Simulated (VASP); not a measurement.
MgO (Periclase): single point with LDA

**Experimental background.**

From “Electronic structure of alkaline earth and post-transition metal oxides”, 2009, arxiv:0908.1581, for a bulk crystal of MgO: band gap 7.83 eV.

Crystal: MgO (Periclase).

```
CELL_PARAMETERS angstrom
0.00000 2.07961 2.07961
2.07961 0.00000 2.07961
2.07961 2.07961 0.00000
ATOMIC_POSITIONS crystal
Mg 0.00000 0.00000 0.00000
O 0.50000 0.50000 0.50000
```

* Program: VASP 6.6.1
* Task: single point
* Functional: LDA
* Potentials or basis: VASP PAW LDA potentials, release 64 (Mg_sv, O)
* Cutoff: 600 eV
* k mesh: 10 × 10 × 10
* Occupations: gaussian, width 0.02 eV
* Spin: no spin polarisation

- Pressure: 0.4 GPa
- Band gap on the k mesh: 5.06 eV, direct

Levels at points of the mesh, in eV from the valence-band top:
```csv
k point,band 5,band 6,band 7,band 8,band 9,band 10,band 11,band 12
"(0.00, 0.00, 0.00)",-17.19,0.00,0.00,0.00,5.06,15.73,15.73,15.73
"(0.50, 0.00, 0.00)",-15.70,-4.86,-0.71,-0.71,7.97,12.85,16.39,16.39
"(0.50, 0.50, 0.00)",-15.47,-4.28,-1.42,-1.42,8.92,10.17,13.29,19.22
```

Wall time 4.4 s on 1 thread of Intel(R) Xeon(R) 6975P-C (Granite Rapids) (shared host), peak memory 0.12 GiB.

Measured gap of MgO: 7.83 eV (quoted in “Electronic structure of alkaline earth and post-transition metal oxides”, 2009, arxiv:0908.1581). This calculation gives 5.06 eV (-2.77 eV). The value is that of LDA, without temperature or zero-point motion. Semilocal functionals fall short of measured gaps as a rule.

Caveat: the cutoff is under 1.25 times the usual one of these potentials, so pressure, stress and relaxed cells hold a basis-set (Pulay) error.

A second look at the settings:

There is a fault in the input of the VASP run above. ENCUT = 600 eV leaves little margin over the default cutoff (ENMAX) of the Mg_sv potential. An incomplete basis shows most in the stress, where it acts as a false pressure (Pulay stress), and so also in a relaxed cell. The usual choice for stresses is about 1.3 times the largest ENMAX.

So the calculation was run again with this line in the INCAR, all else as before:

```
ENCUT = 650
```

|  | first run | second run |
| --- | --- | --- |
| pressure (GPa) | 0.38 | 0.00 |
| gap on the k mesh (eV) | 5.06 | 5.06 |

With the change the pressure falls by 0.38 GPa. As far as this setting goes, the second run's values are the better ones. The other settings and the input cell are as before, and weren't tested.

Both runs used VASP 6.6.1, the later one in a build with local bug fixes that don't change this comparison. The second took 8.2 s on one core of an Intel Xeon 6975P-C, on a shared host.

The run was started with:

```sh
cat potpaw_LDA.64/Mg_sv/POTCAR potpaw_LDA.64/O/POTCAR > POTCAR
mpirun -np 1 vasp_std > vasp.out
```
